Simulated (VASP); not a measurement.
# MgSi2N2 (I4/mmm) in VASP: notebook, part 2 of 2

VASP 6.6.1. Earlier steps stand in the parts before.

**4. Relaxation of cell and atoms, PBE**

The input, INCAR:

```
SYSTEM = MgSi2N2
PREC = Accurate
ENCUT = 600
EDIFF = 1E-6
ISMEAR = 0
SIGMA = 0.1
LREAL = .False.
LASPH = .True.
NELM = 100
ALGO = Normal
ISIF = 3
LWAVE = .False.
LCHARG = .False.
GGA = PE
IBRION = 2
NSW = 90
EDIFFG = -0.04
```

The input, KPOINTS:

```
regular mesh
0
Gamma
  6 6 6
  0 0 0
```

The input, POSCAR:

```
MgSi2N2
1.0
   -1.9590733600      1.9590733600      4.4890509400
    1.9590733600     -1.9590733600      4.4890509400
    1.9590733600      1.9590733600     -4.4890509400
Mg Si N
1 2 2
Direct
    0.0000000000      0.0000000000      0.0000000000
    0.3750000000      0.3750000000      0.0000000000
    0.6250000000      0.6250000000      0.0000000000
    0.7500000000      0.2500000000      0.5000000000
    0.2500000000      0.7500000000      0.5000000000
```

Run with:

```bash
cat potpaw_PBE.64/Mg/POTCAR potpaw_PBE.64/Si/POTCAR potpaw_PBE.64/N/POTCAR > POTCAR
mpirun -np 1 vasp_std > vasp.out
```

Wall time 4.5 min (1 thread of Intel Xeon Platinum 8488C (Sapphire Rapids), shared host); peak memory 0.3 GiB.

Results (log left out):

```
Free energy                            : -28.3093 eV
Relaxed volume                         : 11.04 Å³/atom
Relaxed cell                           : a = 4.873 Å, b = 4.873 Å, c = 4.873 Å, α = 135.96°, β = 135.96°, γ = 64.05°
Space group after relaxing (to 0.05 Å) : I4/mmm (No. 139)
Energy gained by relaxing              : 575.2 meV/atom
Ionic steps                            : 10
Pressure after relaxing                : 0.4 GPa
Largest force after relaxing           : 0.008 eV/Å
Band gap on the k mesh                 : zero (band 10 reaches 9.70 eV, above the bottom of band 11 at 8.81 eV)
```

Forces in eV/Å, atoms in the order of the input:
```
Mg   0.000  0.000  0.000
Si   0.000  0.000 -0.008
Si   0.000  0.000  0.008
N    0.000  0.000  0.000
N    0.000  0.000  0.000
```

Stress tensor (GPa, compression positive):
```
0.26 0.00 0.00
0.00 0.26 0.00
0.00 0.00 0.56
```

Step by step:
```csv
step,energy change (eV),largest force (eV/Å),pressure (GPa),volume (Å³)
1,0.0000,5.0029,-19.84,68.92
2,-2.7637,1.0766,2.64,53.25
3,-2.7700,0.8464,5.48,52.53
4,-2.8657,0.0286,-0.10,54.71
5,-2.8669,0.0507,0.30,54.51
6,-2.8670,0.0725,0.40,54.46
7,-2.8716,0.0985,0.09,54.74
8,-2.8735,0.1417,-0.12,55.01
9,-2.8737,0.1616,-0.16,55.11
10,-2.8759,0.0080,0.36,55.18
```

Final structure:
```cif
data_structure
_symmetry_space_group_name_H-M 'P 1'
_symmetry_Int_Tables_number 1
_cell_length_a 4.8731
_cell_length_b 4.8731
_cell_length_c 4.8731
_cell_angle_alpha 135.956
_cell_angle_beta 135.956
_cell_angle_gamma 64.048
_cell_volume 55.18
loop_
_atom_site_label
_atom_site_type_symbol
_atom_site_fract_x
_atom_site_fract_y
_atom_site_fract_z
_atom_site_occupancy
Mg1 Mg 0.00000 0.00000 0.00000 1
Si1 Si 0.33788 0.33788 0.00000 1
Si2 Si 0.66212 0.66212 0.00000 1
N1 N 0.75000 0.25000 0.50000 1
N2 N 0.25000 0.75000 0.50000 1
```

Levels at points of the mesh, in eV from the Fermi level:
| k point | band 6 | band 7 | band 8 | band 9 | band 10 | band 11 | band 12 | band 13 | band 14 |
| --- | --- | --- | --- | --- | --- | --- | --- | --- | --- |
| (0.00, 0.00, 0.00) | -7.28 | -4.11 | -3.64 | -3.64 | -2.33 | 0.61 | 0.61 | 2.12 | 3.04 |
| (0.50, 0.00, 0.00) | -6.82 | -6.72 | -6.67 | -3.12 | -0.35 | 2.31 | 2.73 | 3.79 | 3.80 |
| (0.50, 0.50, 0.00) | -5.72 | -5.52 | -2.25 | -2.22 | -0.86 | -0.10 | 0.78 | 2.89 | 5.23 |
| (0.50, 0.50, 0.50) | -3.51 | -3.51 | -3.50 | -3.09 | -1.36 | -0.06 | 3.29 | 3.29 | 3.93 |

Caveat: the k points lie up to 0.41 Å⁻¹ apart in the final cell; the volume moved by over 15 % at a fixed basis, so the end points are rough.

**5. Single point, PBE, collinear spin, ferromagnetic start**

The input, INCAR:

```
  ALGO = Normal
  EDIFF = 1E-7
  ENCUT = 520
  GGA = PE
  ISIF = 2
  ISMEAR = 0
  ISPIN = 2
  LASPH = True
  LCHARG = False
  LORBIT = 11
  LREAL = False
  LWAVE = False
  MAGMOM = 0 0 0 1 1
  NBANDS = 22
  NELM = 150
  PREC = Accurate
  SIGMA = 0.1
```

The input, KPOINTS:

```
k-points
0
Gamma
  6 6 6
```

POSCAR is that of step 4.

Run with:

```bash
cat potpaw_PBE.64/Mg/POTCAR potpaw_PBE.64/Si/POTCAR potpaw_PBE.64/N/POTCAR > POTCAR
mpirun -np 1 vasp_std > vasp.out
```

Wall time 2.1 min (1 thread of Intel Xeon Platinum 8488C (Sapphire Rapids), shared host); peak memory 0.32 GiB.

It converged, with:

- Free energy: -25.4301 eV
- Pressure: -19.8 GPa
- Largest force: 5.003 eV/Å
- Band gap on the k mesh: zero (filled and empty bands overlap)
- Net moment: 0.00 μB per cell
- Valence electrons inside the program's atomic spheres: Mg 0.30; Si 1.44; N 3.51

Forces on the atoms (eV/Å):
```
Mg   0.000  0.000  0.000
Si   0.000  0.000 -5.003
Si   0.000  0.000  5.003
N    0.000  0.000  0.000
N    0.000  0.000  0.000
```

Stress tensor (GPa, compression positive):
```
-18.71   0.00   0.00
  0.00 -18.71   0.00
  0.00   0.00 -21.87
```

Levels at points of the mesh, in eV from the Fermi level:
Spin up:
| k point | band 6 | band 7 | band 8 | band 9 | band 10 | band 11 | band 12 | band 13 | band 14 | band 15 |
| --- | --- | --- | --- | --- | --- | --- | --- | --- | --- | --- |
| (0.00, 0.00, 0.00) | -5.01 | -2.44 | -1.84 | -1.84 | -0.12 | 0.22 | 0.22 | 1.54 | 1.95 | 4.82 |
| (0.50, 0.00, 0.00) | -4.01 | -3.78 | -3.47 | -2.93 | -0.48 | 1.29 | 2.10 | 3.59 | 4.40 | 4.64 |
| (0.50, 0.50, 0.00) | -5.43 | -3.71 | -2.01 | -0.10 | -0.07 | 0.29 | 0.45 | 1.77 | 3.98 | 5.98 |
| (0.50, 0.50, 0.50) | -2.47 | -1.85 | -1.40 | -1.18 | -1.18 | -0.87 | 1.52 | 1.52 | 4.04 | 4.04 |
Spin down:
```csv
k point,band 7,band 8,band 9,band 10,band 11,band 12,band 13,band 14
"(0.00, 0.00, 0.00)",-2.44,-1.84,-1.84,-0.12,0.22,0.22,1.54,1.95
"(0.50, 0.00, 0.00)",-3.78,-3.47,-2.93,-0.48,1.29,2.10,3.59,4.40
"(0.50, 0.50, 0.00)",-3.71,-2.01,-0.10,-0.07,0.29,0.45,1.77,3.98
"(0.50, 0.50, 0.50)",-1.85,-1.40,-1.18,-1.18,-0.87,1.52,1.52,4.04
```

Caveat: the k points lie up to 0.38 Å⁻¹ apart; forces of over 1 eV/Å act on the atoms, so gaps and moduli don't describe the material at rest.

**6. Relaxation of cell and atoms, PBE**

The input, INCAR:

```
SYSTEM = MgSi2N2
PREC = Accurate
ENCUT = 600
EDIFF = 1E-7
ISMEAR = 0
SIGMA = 0.1
LREAL = .False.
LASPH = .True.
NELM = 120
ALGO = Normal
ISIF = 3
LWAVE = .False.
LCHARG = .False.
GGA = PE
IBRION = 2
NSW = 90
EDIFFG = -0.04
GGA_COMPAT = .False.
NELMIN = 4
```

The input, KPOINTS:

```
regular mesh
0
Gamma
  6 6 6
  0 0 0
```

POSCAR is that of step 5.

Potentials or basis: VASP PAW PBE potentials, release 64 (Mg_sv, Si, N).

Run with:

```bash
cat potpaw_PBE.64/Mg_sv/POTCAR potpaw_PBE.64/Si/POTCAR potpaw_PBE.64/N/POTCAR > POTCAR
mpirun -np 1 vasp_std > vasp.out
```

It took 4.6 min on 1 thread of Intel Xeon Platinum 8488C (Sapphire Rapids), shared host; peak memory 0.29 GiB.

Results (log left out):

```
Free energy                            : -28.3382 eV
Relaxed volume                         : 11.02 Å³/atom
Relaxed cell                           : a = 4.871 Å, b = 4.871 Å, c = 4.871 Å, α = 135.96°, β = 135.96°, γ = 64.04°
Space group after relaxing (to 0.05 Å) : I4/mmm (No. 139)
Energy gained by relaxing              : 576.4 meV/atom
Ionic steps                            : 9
Pressure after relaxing                : 0.4 GPa
Largest force after relaxing           : 0.004 eV/Å
Band gap on the k mesh                 : zero (band 14 reaches 9.63 eV, above the bottom of band 15 at 8.74 eV)
```

Forces on the atoms (eV/Å):
```
Mg   0.000  0.000  0.000
Si   0.000  0.000 -0.004
Si   0.000  0.000  0.004
N    0.000  0.000  0.000
N    0.000  0.000  0.000
```

Stress tensor (GPa, compression positive):
```
0.30 0.00 0.00
0.00 0.30 0.00
0.00 0.00 0.48
```

The path:
```tsv
step	energy change (eV)	largest force (eV/Å)	pressure (GPa)	volume (Å³)
1	0.0000	4.9970	-19.84	68.92
2	-2.7723	1.0844	2.41	53.25
3	-2.7797	0.8378	5.45	52.48
4	-2.8715	0.0458	-0.14	54.64
5	-2.8732	0.0466	0.32	54.42
6	-2.8732	0.0705	0.43	54.37
7	-2.8779	0.0985	0.10	54.66
8	-2.8797	0.1630	-0.24	55.04
9	-2.8818	0.0044	0.36	55.09
```

Final structure:
```
Mg Si N
1.0
    -1.82609    1.82609    4.12999
     1.82609   -1.82609    4.12999
     1.82609    1.82609   -4.12999
Mg Si N
1 2 2
Direct
  0.00000 0.00000 0.00000
  0.33795 0.33795 0.00000
  0.66205 0.66205 0.00000
  0.75000 0.25000 0.50000
  0.25000 0.75000 0.50000
```

Levels at points of the mesh, in eV from the Fermi level:
```csv
k point,band 12,band 13,band 14,band 15,band 16,band 17
"(0.00, 0.00, 0.00)",-3.64,-3.64,-2.32,0.61,0.61,2.14
"(0.50, 0.00, 0.00)",-6.67,-3.13,-0.35,2.32,2.73,3.80
"(0.50, 0.50, 0.00)",-2.25,-2.22,-0.86,-0.10,0.79,2.88
"(0.50, 0.50, 0.50)",-3.50,-3.09,-1.36,-0.05,3.28,3.28
```

Caveat: the k points lie up to 0.41 Å⁻¹ apart in the final cell; the cutoff is under 1.25 times the usual one of these potentials, so pressure, stress and relaxed cells hold a basis-set (Pulay) error; the volume moved by over 15 % at a fixed basis, so the end points are rough.

**7. Overview**

```tsv
task	potentials or basis	spin	cell	cutoff (eV)	second run	gap on the mesh (eV)	pressure (GPa)	relaxed volume (Å³/atom)	largest force (eV/Å)
single point	VASP PAW PBE potentials, release 64 (Mg, Si, N)	off	a = 5.275 Å, angles 136.4, 136.4, 63.4°, 5 atoms	520	-	none	-19.8	-	5.00
single point	VASP PAW PBE potentials, release 64 (Mg, Si, N)	off	a = 6.668 Å, angles 149.8, 149.8, 43.2°, 5 atoms	520	-	none	0.0	-	-
relaxation of cell and atoms	VASP PAW PBE potentials, release 64 (Mg, Si, N)	off	relaxed from a = 5.275 Å, angles 136.4, 136.4, 63.4°, 5 atoms	600	-	none	0.4	11.04	0.01
single point	VASP PAW PBE potentials, release 64 (Mg, Si, N)	collinear, ferromagnetic start	a = 5.275 Å, angles 136.4, 136.4, 63.4°, 5 atoms	520	-	none	-19.8	-	5.00
relaxation of cell and atoms	VASP PAW PBE potentials, release 64 (Mg_sv, Si, N)	off	relaxed from a = 5.275 Å, angles 136.4, 136.4, 63.4°, 5 atoms	600	valence_matched	none	0.4	11.02	-
```

Alike in all rows: level PBE; k mesh 6 × 6 × 6; smearing gaussian 0.1 eV.

Caveats: all runs use coarse meshes; forces of over 1 eV/Å act on the atoms, so gaps and moduli don't describe the material at rest (some runs); the volume moved by over 15 % at a fixed basis, so the end points are rough (some runs); the cutoff is under 1.25 times the usual one of these potentials, so pressure, stress and relaxed cells hold a basis-set (Pulay) error (some runs).

Total energies depend on the potentials used, so only differences within one code and one set of settings carry meaning.

A second look at the settings:

There is a fault in the input of one of the VASP runs behind these results (MgSi2N2, PBE, 6×6×6 mesh, Mg_sv). ENCUT = 600 eV leaves little margin over the default cutoff (ENMAX) of the Mg_sv potential. An incomplete basis shows most in the stress, where it acts as a false pressure (Pulay stress), and so also in a relaxed cell. The usual choice for stresses is about 1.3 times the largest ENMAX.

So the calculation was run again with this line in the INCAR, all else as before:

```
ENCUT = 650
```

|  | first run | second run |
| --- | --- | --- |
| relaxed volume per atom (Å³) | 11.02 | 11.05 |
| relaxed length of the first cell vector (Å) | 4.871 | 4.879 |

Here the values hardly move, which could only be known by checking.

Both runs used VASP 6.6.1, the later one in a build with local bug fixes that don't change this comparison. The second took 5.8 min on one core of an Intel Xeon 6975P-C, on a shared host.
